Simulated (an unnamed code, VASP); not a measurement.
# TePtS in two plane-wave programs, part 2 of 3

Aim: how closely do two programs agree when they are given the same cell, functional and k mesh? The cell is taken from a series of runs on this material, whose earlier steps may have relaxed, scaled, displaced or heated it; both programs get it as it stands.

VASP 6.6.1 and the unnamed code.

So far: Set-up; VASP: zone-centre phonons, PBE, pair 1.

## (3) the unnamed code: zone-centre phonons, PBE, pair 1

Level of this step: the unnamed code beside VASP: Kohn-Sham DFT, plane waves, PBE (unnamed code).

The unnamed code runs on its PAW soft_1 files.

The same cell, functional and mesh now go to the unnamed code, which takes its cutoff from its data sets.

Input file input.yaml:

```yaml
crystal:
  lattice:
    - [4.0012332127, 0.0, 0.0]
    - [-2.0006166064, 3.300161532, 0.0]
    - [0.0, 0.0, 30.0]
  atoms:
    - { symbol: Pt, position: [0.001700045, 0.00340009, 0.3346802975] }
    - { symbol: S, position: [0.336470993, 0.6729419861, 0.3729673668] }
    - { symbol: Te, position: [0.6618289619, 0.3236579237, 0.2890190025] }
  periodic: [true, true, false]
kpoints:
  mp_grid: { grid: [9, 9, 1] }
hamiltonian:
  xc: pbe
  pseudopotentials: { kind: paw, paw: { folder: soft_1 } }
scf:
  occupations: { method: fixed }
output:
  eigenvalues: true
phonons:
  method: dfpt
```

The run is started by

```
$ dft run input.yaml --threads 4 --pin off --max-ram 16384MiB --backend cpu --events-out ev --progress --plain --runs-dir out
```

Numbers of over 12 decimals in the logs are rounded to 6 here.

Log:

```text
zone centre: on kpoints.mp_grid the ground state, and the responses unless they are solved on pairs of k-points, stand on 25 of the mesh's 81 k-points, reduced under 2 symmetry operations, with k and −k counted as one. Each operation leaves every solved displacement unchanged or reverses it
Engine: dft, aarch64-unknown-linux-gnu
Pseudopotentials: kind: paw
Pseudopotential: Pt, paw, valence charge 18, recommended cutoff 420 eV (normal), soft_1/Pt.paw
Pseudopotential: S, paw, valence charge 6, recommended cutoff 420 eV (normal), soft_1/S.paw
Pseudopotential: Te, paw, valence charge 16, recommended cutoff 420 eV (normal), soft_1/Te.paw
Functional definition: PBE
  parameter kappa = 0.804
  parameter beta = 0.066725
  exchange = pbe_x(kappa = kappa, mu = beta*pi^2/3)
  correlation = pbe_c(beta = beta)
Crystal: 3 atoms, lattice volume = 396.141 Å³
Basis set: ecut = 420 eV, 7813 PW (Γ), exchange–correlation on 54×54×432 points (8 copies of the dense FFT grid, shifted against one another)
Bands: 24, of which v1, the nominal top of the filled ones, is band 20 counted from 1 (19 counted from 0)
Symmetry: 2 space group operations
k-points: 25 of 81 (time reversal used)
Non-local potential: Pt, projectors of the file, l = 0: 3, l = 1: 2, l = 2: 2, l = 3: 1
Non-local potential: S, projectors of the file, l = 0: 2, l = 1: 2, l = 2: 1
Non-local potential: Te, projectors of the file, l = 0: 2, l = 1: 2, l = 2: 2, l = 3: 1
PAW form: soft (Blöchl's): semilocal exchange-correlation on the pseudo side does not see the compensation charge
PAW one-centre angular grid: Pt, 590 points (default); XC on 64 Gauss nodes
PAW one-centre angular grid: S, 110 points (default); XC on 64 Gauss nodes
PAW one-centre angular grid: Te, 590 points (default); XC on 64 Gauss nodes
Initial density: superposition of atomic densities (neutral atoms: chi_scale 0, normalization atom)
Initial wavefunctions: pseudopotential atomic-orbital guess
Functional: x = pbe(κ = 0.804, μ = 0.219515), c = pbe(β = 0.066725)
SCF iter   1: F=—  HF=-20408.593475 eV  |F-HF|=—  |Δ(HF+E_count)|=         —  Δρ=3.12e-2  dr2=5.86e0  ethr=3.10e-3  ⟨swp⟩=7.7  Hψ=3198  notcnv=0  defer=50
preconditioner: auto → Resta (q_TF=auto, 1.862 Å⁻¹)  ε∞=2.1  [insulator: Δε(μ)=1.507 eV  Ē_g=8.201 eV  n_scr=28 (ndim 8)  ℏωp=8.8 eV  f_vac=0.783  ε∞_Penn≈2.1  vacuum switching on, ρ_ref=4.9e-3 e/Å³]
SCF iter   2: F=—  HF=-20408.632122 eV  |F-HF|=—  |Δ(HF+E_count)|=   3.86e-2  Δρ=2.52e-2  dr2=1.00e1  ethr=3.10e-3  ⟨swp⟩=5.3  Hψ=1904  notcnv=0  defer=49
SCF iter   3: F=—  HF=-20407.701866 eV  |F-HF|=—  |Δ(HF+E_count)|=   9.30e-1  Δρ=9.23e-3  dr2=1.18e0  ethr=3.10e-3  ⟨swp⟩=4.8  Hψ=1523  notcnv=0  defer=50
SCF iter   4: F=—  HF=-20407.599248 eV  |F-HF|=—  |Δ(HF+E_count)|=   1.03e-1  Δρ=7.03e-3  dr2=1.14e-1  ethr=2.95e-3  ⟨swp⟩=2.8  Hψ=895  notcnv=0  defer=46
SCF iter   5: F=—  HF=-20407.606603 eV  |F-HF|=—  |Δ(HF+E_count)|=   7.35e-3  Δρ=2.13e-3  dr2=2.09e-1  ethr=2.86e-4  ⟨swp⟩=4.6  Hψ=1287  notcnv=0  defer=50
SCF iter   6: F=—  HF=-20407.588697 eV  |F-HF|=—  |Δ(HF+E_count)|=   1.79e-2  Δρ=3.86e-4  dr2=3.05e-3  ethr=2.86e-4  ⟨swp⟩=3.3  Hψ=763  notcnv=0  defer=50
SCF iter   7: F=—  HF=-20407.589612 eV  |F-HF|=—  |Δ(HF+E_count)|=   9.15e-4  Δρ=2.43e-4  dr2=3.22e-4  ethr=7.63e-6  ⟨swp⟩=3.7  Hψ=1482  notcnv=0  defer=50
SCF iter   8: F=—  HF=-20407.589714 eV  |F-HF|=—  |Δ(HF+E_count)|=   1.03e-4  Δρ=2.63e-4  dr2=1.62e-3  ethr=8.06e-7  ⟨swp⟩=3.2  Hψ=1322  notcnv=0  defer=50  recentre
SCF iter   9: F=—  HF=-20407.589558 eV  |F-HF|=—  |Δ(HF+E_count)|=   1.56e-4  Δρ=4.79e-5  dr2=4.93e-5  ethr=8.06e-7  ⟨swp⟩=2.5  Hψ=854  notcnv=0  defer=50
SCF iter  10: F=—  HF=-20407.589545 eV  |F-HF|=—  |Δ(HF+E_count)|=   1.37e-5  Δρ=1.14e-5  dr2=2.29e-6  ethr=1.23e-7  ⟨swp⟩=2.4  Hψ=932  notcnv=0  defer=50
SCF iter  11: F=—  HF=-20407.589652 eV  |F-HF|=—  |Δ(HF+E_count)|=   1.07e-4  Δρ=1.86e-6  dr2=2.03e-8  ethr=5.72e-9  ⟨swp⟩=3.4  Hψ=1187  notcnv=0  defer=50
SCF iter  12: F=—  HF=-20407.589652 eV  |F-HF|=—  |Δ(HF+E_count)|=   7.43e-9  Δρ=1.27e-6  dr2=1.19e-8  ethr=5.07e-11  ⟨swp⟩=3.6  Hψ=1426  notcnv=0  defer=50
SCF iter  13: F=—  HF=-20407.589652 eV  |F-HF|=—  |Δ(HF+E_count)|=   1.16e-9  Δρ=4.99e-7  dr2=1.76e-9  ethr=2.97e-11  ⟨swp⟩=3.0  Hψ=1040  notcnv=0  defer=50
SCF iter  14: F=—  HF=-20407.589652 eV  |F-HF|=—  |Δ(HF+E_count)|=  4.73e-11  Δρ=1.63e-7  dr2=3.94e-10  ethr=4.40e-12  ⟨swp⟩=3.2  Hψ=1227  notcnv=0  defer=50
SCF iter  15: F=-20407.589652 eV  HF=-20407.589652 eV  |F-HF|=2.18e-11  |Δ(HF+E_count)|=  7.28e-12  Δρ=3.11e-8  dr2=8.25e-12  ethr=1.00e-12  ⟨swp⟩=24.7  Hψ=6626  notcnv=0
SCF 1 converged in 15 iterations: F = -20407.589652 eV  dr2 = 8.25e-12
  greatest PAW one-centre occupation: 1.000 electrons in one spin orbital (limit 2), on the Pt atom at site 0 (counted from 0), in its partial waves of l = 0
DFPT response loops at Γ: preconditioner auto → none (the input reference at scf.mixing.eps_inf says where Resta's filter doesn't serve); β = 0.50; Broyden in place of MSR1
SCF converged after 15 iterations
Free energy (F): -20407.589652 eV
Harris-Foulkes:  -20407.589652 eV  (|F-HF|=2.18e-11)
Internal energy: -20407.589652 eV  (E = F + TS)
E sigma→0 (E₀):  -20407.589652 eV
Fermi energy:    -5.457043 eV
--- Per-component energies (eV) ---
  E_band       = -1204.528412
  E_kinetic    = 870.531147
  E_local      = -73092.856812  (includes V_loc(G=0)·N_el)
  E_nonlocal   = 303.114830
  E_hartree    = 35945.527839
  E_xc         = -441.926829
  E_vxc        = -453.598279  (∫ρ·V_xc dr)
  E_paw        = -14763.216009  (= ΣΔE_a)
  E_vpaw       = -722.776094  (= ΣTr[D̂ρ^β])
  E_aug_tail   = 0.001188  (compensation charges beyond the density's cutoff)
  E_ewald      = 30771.234995
  E_smearing   = -0.000000  (= −TS)
  E_closure    = 0.000000  (closes the sum)
  Σ components = -20407.589652   (vs F -20407.589652, Δ=0.00e0)
--- Band table (eV; the first three rows and the last of 25) ---
  k-point 0: bands = [... 16 lower, -7.0122, -5.9968, -5.9364, -5.6216, -2.9227, -2.9065, -1.6735, -0.6293]
  k-point 1: bands = [... 16 lower, -7.2495, -6.0717, -5.9775, -5.5932, -3.6099, -3.1281, -1.3553, -0.3634]
  k-point 2: bands = [... 16 lower, -7.7090, -6.3320, -6.2698, -5.4570, -4.4819, -3.3617, -0.7120, -0.6578]
  k-point 24: bands = [... 16 lower, -8.1793, -7.1655, -7.0069, -5.9791, -4.3016, -3.8511, -0.2290, 0.4616]
--- Phonons (Γ-DFPT): 9 representative perturbations + reference, on 25 of 81 k-points (Σ response iterations 41) ---
  k mesh reduced under 2 symmetry operations, with k and −k counted as one. Each operation leaves every solved displacement unchanged or reverses it
  ASR residual: 4.953e-5 → 0.000e0 eV/Å²; symmetrization residual: 2.358e-5 eV/Å²
  ASR residual per site (eV/Å²): 2.07e-5 4.95e-5 3.64e-5
  Γ frequencies (cm⁻¹): 0.00 0.00 0.00 162.48 164.97 176.20 207.30 234.92 274.10
  non-analytic LO–TO correction: not included (Born effective charges unavailable; polar crystals: no LO–TO splitting at Γ)
```

Run time: 86 s. Hardware: 4 threads of Arm Neoverse V1, shared host; peak memory 1.3 GiB.

In the SCF lines HF is the Harris–Foulkes energy and dr2 the Hartree energy of the density residual, in eV; the loop may stop once dr2 is under the threshold and the program's other checks hold. Hψ counts applications of the Hamiltonian.

## (4) Comparison

Known differences besides the potentials themselves: fixed occupations in the unnamed code, narrow Gaussian smearing in VASP; the unnamed code cuts the interaction across the vacuum, VASP repeats the sheet with a dipole correction (LDIPOL); the data sets hold 40 valence electrons in the unnamed code (on its PAW soft_1 files) and 22 in VASP; the cutoff is 420 eV in the unnamed code and 500 eV in VASP. Total energies have different zeros and are not compared.

Both answers:

```tsv
quantity	unnamed code	VASP	difference
optical mode 1 (cm⁻¹)	162.5	162.0	+0.29 %
optical mode 2 (cm⁻¹)	165.0	164.5	+0.30 %
optical mode 3 (cm⁻¹)	176.2	175.7	+0.31 %
optical mode 4 (cm⁻¹)	207.3	206.2	+0.53 %
optical mode 5 (cm⁻¹)	234.9	233.8	+0.48 %
optical mode 6 (cm⁻¹)	274.1	275.0	-0.34 %
```

Modes are paired by rising frequency, not by their patterns, so a pair may set unlike modes beside each other; they are those without the splitting of longitudinal modes. Where the cell holds vacuum, a pressure given here is an average over it and none of the material.

## (5) the unnamed code: zone-centre phonons, PBE, pair 2

Second derivatives magnify differences that forces hide, and they need a tight electronic threshold.

The cell is taken from a series of runs on this material, whose earlier steps may have relaxed, scaled, displaced or heated it; both programs get it as it stands.

input.yaml, the sections that differ from step 3:

```yaml
crystal:
  lattice:
    - [3.8106982977, 0.0, 0.0]
    - [-1.9053491489, 3.4651696085, 0.0]
    - [0.0, 0.0, 30.0]
  atoms:
    - { symbol: Pt, position: [-0.0018507369, -0.0037014737, 0.3346823509] }
    - { symbol: S, position: [0.3307969815, 0.6615939631, 0.3729673689] }
    - { symbol: Te, position: [0.6710537553, 0.3421075106, 0.2890169469] }
  periodic: [true, true, false]
# kpoints, hamiltonian, scf, output, phonons: as in step 3
```

Log:

```text
[...]
Crystal: 3 atoms, lattice volume = 396.141 Å³
Basis set: ecut = 420 eV, 7789 PW (Γ), exchange–correlation on 54×54×432 points (8 copies of the dense FFT grid, shifted against one another)
Bands: 24, of which v1, the nominal top of the filled ones, is band 20 counted from 1 (19 counted from 0)
Symmetry: 2 space group operations
k-points: 25 of 81 (time reversal used)
[...]
k-point 2: bands = [... 16 lower, -7.8448, -6.4234, -6.0271, -5.6274, -4.5252, -3.1847, -0.7793, -0.4448]
  k-point 24: bands = [... 16 lower, -7.9593, -7.3325, -7.1104, -5.8443, -4.3688, -3.6275, -0.6293, 0.4768]
[...]
ASR residual: 8.534e-5 → 0.000e0 eV/Å²; symmetrization residual: 1.713e-5 eV/Å²
  ASR residual per site (eV/Å²): 8.53e-5 2.56e-5 8.41e-5
  Γ frequencies (cm⁻¹): 0.00 0.00 0.00 162.66 165.15 175.84 208.16 234.61 273.99
[...]
[key lines of the parts left out:]
SCF converged after 15 iterations
Free energy (F): -20407.589738 eV
Fermi energy:    -5.451714 eV
```

Elapsed: 85 s, on 4 threads of Arm Neoverse V1, shared host; peak memory 1.3 GiB.

## (6) VASP: zone-centre phonons, PBE, pair 2

The same cell, functional and mesh now go to VASP, with its own data sets.

Input file INCAR:

```
SYSTEM = TePtS
PREC = Accurate
ENCUT = 500
EDIFF = 1E-08
NELM = 120
ISMEAR = 0
SIGMA = 0.01
LREAL = .FALSE.
ALGO = Normal
GGA = PE
NBANDS = 17
LASPH = .TRUE.
LORBIT = 11
LWAVE = .FALSE.
LCHARG = .FALSE.
ISIF = 2
LDIPOL = .TRUE.
IDIPOL = 3
DIPOL = 0.5 0.5 0.332
LVHAR = .TRUE.
IBRION = 8
GGA_COMPAT = .FALSE.
EFERMI = MIDGAP
NELMDL = -8
KPAR = 2
```

Input file POSCAR:

```
TePtS
1.0
    3.8106982977      0.0000000000      0.0000000000
   -1.9053491489      3.4651696085      0.0000000000
    0.0000000000      0.0000000000     30.0000000000
Pt S Te
1 1 1
Direct
    0.9981492631      0.9962985263      0.3346823509
    0.3307969815      0.6615939631      0.3729673689
    0.6710537552      0.3421075106      0.2890169469
```

Input file KPOINTS:

```
Automatic mesh
0
Gamma
9 9 1
0 0 0
```

PAW data sets: Pt, S and Te (PBE family, release 64).

The run is started by

```
$ mpirun -np 2 vasp_std
```

Log:

```text
[... set-up lines as in an earlier step ...]
 entering main loop
       N       E                     dE             d eps       ncg     rms          rms(c)
DAV:   1     0.167935009229E+03    0.16794E+03   -0.63879E+03   850   0.857E+02
DAV:   2     0.632813443239E+01   -0.16161E+03   -0.15248E+03  1404   0.152E+02
DAV:   3    -0.147405603564E+02   -0.21069E+02   -0.20728E+02  1077   0.687E+01
DAV:   4    -0.151737251245E+02   -0.43316E+00   -0.43206E+00  1132   0.118E+01
[...]
DAV:  30    -0.141364070002E+02   -0.17378E-07    0.18083E-10   804   0.352E-05    0.195E-05
DAV:  31    -0.141364070125E+02   -0.12304E-07    0.21605E-10   821   0.271E-05    0.113E-05
DAV:  32    -0.141364070147E+02   -0.21817E-08    0.29729E-10   823   0.944E-06
   1 F= -.14136407E+02 E0= -.14136407E+02  d E =0.000000E+00
 Linear response reoptimize wavefunctions to high precision
DAV:   1    -0.141364070179E+02   -0.31337E-08    0.29999E-10   785   0.933E-06
DAV:   2    -0.141364070178E+02    0.20009E-10    0.30531E-10  1004   0.231E-06
 Linear response DOF=           9
 Linear response progress:
[...]
RMM:  12    -0.413308916712E-01   -0.18642E-07   -0.12878E-08  1566   0.174E-05    0.760E-06
RMM:  13    -0.413309080842E-01   -0.16413E-07   -0.11581E-09  1545   0.225E-05    0.502E-06
RMM:  14    -0.413309132717E-01   -0.51875E-08   -0.42605E-09  1596   0.122E-05    0.277E-06
 first order change of Fermi-energy   0.15756E+00
 force on displaced ion       3 direction 2 :   0.000  -7.959   0.196
 Linear response progress:
  Degree of freedom:   9/  9
       N       E                     dE             d eps       ncg     rms          rms(c)
RMM:   1    -0.767036184127E-01   -0.76704E-01    0.18573E-02  2335   0.113E+00
RMM:   2    -0.727729594230E-01    0.39307E-02   -0.27962E-03  1511   0.315E-01    0.224E-01
RMM:   3    -0.707597013823E-01    0.20133E-02   -0.11884E-02  1584   0.398E-01    0.207E-01
RMM:   4    -0.690949346013E-01    0.16648E-02   -0.13216E-03  1494   0.163E-01    0.840E-02
[...]
RMM:  24    -0.693298570305E-01   -0.28961E-07   -0.15659E-09  1392   0.599E-06    0.478E-07
RMM:  25    -0.693298742057E-01   -0.17175E-07   -0.27918E-09  1380   0.572E-06    0.284E-07
RMM:  26    -0.693298827405E-01   -0.85348E-08   -0.12093E-09  1363   0.558E-06    0.192E-07
 first order change of Fermi-energy   0.26028E+00
 force on displaced ion       3 direction 3 :  -0.000   0.199  -9.443
 Linear response finished
```

OUTCAR, selected parts (step 6):

```text
  Total       -0.7613839     -2.5975877     -0.0874147      0.0000000      0.0052573     -0.0000000
  in kB       -3.0793849    -10.5058327     -0.3535449      0.0000000      0.0212631     -0.0000000
  external PRESSURE =      -4.6462542 kB  Pullay stress =       0.0000000 kB

 POSITION                                       TOTAL-FORCE (eV/Angst)
 -----------------------------------------------------------------------------------
      1.90535      3.45234     10.04047         0.000000     -0.000655     -0.000187
     -0.00000      2.29254     11.18902        -0.000000      0.002486     -0.027060
      1.90535      1.18546      8.67051         0.000000     -0.001831      0.027247
 -----------------------------------------------------------------------------------
    total drift:                               -0.000001     -0.000258     -0.000099

[... 1 part as in an earlier step ...]

[... 1 further part left out ...]
```

## (7) Comparison

What differs besides the data sets and the points named for the pairs above, as far as they apply: the data sets hold 40 valence electrons in the unnamed code (on its PAW soft_1 files) and 22 in VASP. Total energies have different zeros and are not compared.

Compared:

```tsv
quantity	unnamed code	VASP	difference
optical mode 1 (cm⁻¹)	162.7	162.1	+0.32 %
optical mode 2 (cm⁻¹)	165.2	164.7	+0.28 %
optical mode 3 (cm⁻¹)	175.8	175.3	+0.30 %
optical mode 4 (cm⁻¹)	208.2	207.0	+0.54 %
optical mode 5 (cm⁻¹)	234.6	233.5	+0.46 %
optical mode 6 (cm⁻¹)	274.0	274.9	-0.34 %
```

Modes are paired by rising frequency, not by their patterns, so a pair may set unlike modes beside each other; they are those without the splitting of longitudinal modes. Where the cell holds vacuum, a pressure given here is an average over it and none of the material.

## A check: the dipole correction in a response run

The input of VASP's phonon run in step 6 combines linear response (IBRION = 8) with the dipole correction (LDIPOL). VASP doesn't warn of that, but in this version the combination can spoil the modes that move atoms along the normal.

The rerun leaves the dipole correction out. Changes to INCAR:

```diff
-LDIPOL = .TRUE.
-IDIPOL = 3
-DIPOL = 0.5 0.5 0.332
-LVHAR = .TRUE.
-KPAR = 2
+KPAR = 8
```

KPAR shares the k points among the ranks. The runs of the test:

| run | LDIPOL |
| --- | --- |
| first run | on |
| rerun | off |
| finite displacements | on |

The modes in cm⁻¹, with imaginary ones negative and each column sorted, so that a row need not be the same vibration throughout:

| no. | first run | rerun | finite displacements | unnamed code, unchanged |
| --- | --- | --- | --- | --- |
| 1 | -3.5 | 0.0 | 0.0 | 0.0 |
| 2 | 0.0 | 0.0 | 0.0 | 0.0 |
| 3 | 0.0 | 0.0 | 0.0 | 0.0 |
| 4 | 162.1 | 162.2 | 162.2 | 162.7 |
| 5 | 164.7 | 164.7 | 164.7 | 165.2 |
| 6 | 175.3 | 175.9 | 175.8 | 175.8 |
| 7 | 207.0 | 207.1 | 207.1 | 208.2 |
| 8 | 233.5 | 233.6 | 233.6 | 234.6 |
| 9 | 274.9 | 273.7 | 273.8 | 274.0 |

Finite displacements (IBRION = 6) are an independent check, and do work with the dipole correction. Row by row, the rerun and that check differ by at most 0.2 cm⁻¹. The first run was on 2 MPI ranks of Intel Xeon 6975P-C (Granite Rapids), shared host. The new runs used another build of VASP 6.6.1, on 8 MPI ranks of AMD EPYC (Zen 4) in a virtual machine, shared host.

Other runs of this study shared this setting, and were rerun too (modes are numbered from the lowest):

| run | quantity | first | rerun |
| --- | --- | --- | --- |
| PBE phonon run, first cell vector 4.001 Å | mode 1 (cm⁻¹) | -3.5 | 0.0 |
|  | mode 9 (cm⁻¹) | 275.0 | 273.8 |

Row by row, the first run and the rerun differ by at most 3.5 cm⁻¹. Row by row, the rerun and the unnamed code differ by at most 1.1 cm⁻¹. The other numbers above are still those of the first settings.

[end of part 2 of 3]

[Lines on the potential files, build, host, timing and source positions are cut from VASP's logs without a mark.]

[Logs are printed without paths, hosts, clocks, repeated set-up lines and the standing remarks that a program may print on its own settings, such as how far it seeks lower states.]

[Hosts, paths, dates, database ids (printed as entryN), source tags and the programs' standing remarks are cut or masked in the printed files.]

[VASP runs that did not converge can be left out without a line of their own.]
